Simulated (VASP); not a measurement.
The system is SiGe3.

```xyz
4
Lattice="2.9559 0.0000 0.0000 0.0000 2.9559 0.0000 0.0000 0.0000 8.3606" Properties=species:S:1:pos:R:3 pbc="T T T"
Si    1.4780    1.4780    0.0000
Ge    0.0000    0.0000    6.2704
Ge    1.4780    1.4780    4.1803
Ge    0.0000    0.0000    2.0901
```

| Item | Value |
| --- | --- |
| Program | VASP 6.6.1 |
| Task | relaxation of cell and atoms |
| Functional | PBE |
| Potentials or basis | VASP PAW PBE potentials, release 64 (Si, Ge_d) |
| Cutoff | 600 eV |
| k mesh | 6 × 6 × 2 |
| Occupations | gaussian, width 0.1 eV |
| Spin | no spin polarisation |

At the start: pressure 1.3 GPa; volume 18.26 Å³/atom.

Task: Where does the relaxation end?

Result: Over 11 steps the energy falls by 39.6 meV/atom and the volume is 18.59 Å³/atom (+1.8 %); space group P4/mmm (No. 123, to 0.1 Å) before and after.

Step by step:
| step | energy change (eV) | largest force (eV/Å) | pressure (GPa) | volume (Å³) |
| --- | --- | --- | --- | --- |
| 1 | 0.0000 | 0.5278 | 1.28 | 73.05 |
| 2 | -0.0341 | 0.4617 | -0.17 | 74.61 |
| 3 | -0.0486 | 0.3243 | -2.19 | 76.96 |
| 4 | -0.0707 | 0.2862 | -2.26 | 76.55 |
| 5 | -0.1268 | 0.1596 | -1.41 | 75.31 |
| 6 | -0.1207 | 0.2273 | 1.57 | 72.82 |
| 7 | -0.1484 | 0.0796 | -0.24 | 74.22 |
| 8 | -0.1485 | 0.0619 | -0.13 | 74.13 |
| 9 | -0.1531 | 0.0493 | 0.11 | 73.90 |
| 10 | -0.1558 | 0.0032 | 0.71 | 73.56 |
| 11 | -0.1583 | 0.0059 | 0.18 | 74.35 |

Final structure:
```xyz
4
Lattice="2.9367 0.0000 0.0000 0.0000 2.9367 0.0000 0.0000 0.0000 8.6206" Properties=species:S:1:pos:R:3 pbc="T T T"
Si    1.4683    1.4683    0.0000
Ge    0.0000    0.0000    6.7148
Ge    1.4683    1.4683    4.3103
Ge    0.0000    0.0000    1.9058
```

Caveat: the k points lie up to 0.36 Å⁻¹ apart in the final cell; the highest band isn't always empty, so the run may have too few bands.

The PBE cell relaxation behind this (4 atoms in its input) took 5.9 min (wall time) on one MPI rank of Intel Xeon Platinum 8488C (Sapphire Rapids). The command was `mpirun -np 1 vasp_std > vasp.out`. The host was shared, so the time is rough.

A second look at the settings:

The output of the VASP run above holds a warning:

```
Your highest band is occupied at some k-points! Unless you are
performing a calculation for an insulator or semiconductor, without
unoccupied bands, you have included TOO FEW BANDS!! Please increase
the parameter NBANDS in file INCAR to ensure that the highest band
is unoccupied at all k-points. It is always recommended to include
a few unoccupied bands to accelerate the convergence of
molecular-dynamics runs (even for insulators or semiconductors),
since the presence of unoccupied bands improves wavefunction
prediction and helps to suppress 'band-crossings'.
```

With 27 bands the highest one wasn't always empty. A run without an empty band can't tell whether further states should be occupied, and if they should, its results are off.

So the calculation was run again with this line in the INCAR, all else as before:

```
NBANDS = 38
```

The warning no longer appears.

|  | first run | second run |
| --- | --- | --- |
| relaxed volume per atom (Å³) | 18.59 | 18.64 |
| relaxed length of the first cell vector (Å) | 2.937 | 2.939 |
| relaxed length of the third cell vector (Å) | 8.621 | 8.634 |

Here the values hardly move, which could only be known by checking.

Both runs used VASP 6.6.1, the later one in a build with local bug fixes. The second took 6.0 min on one core of an Intel Xeon 6975P-C, on a shared host.
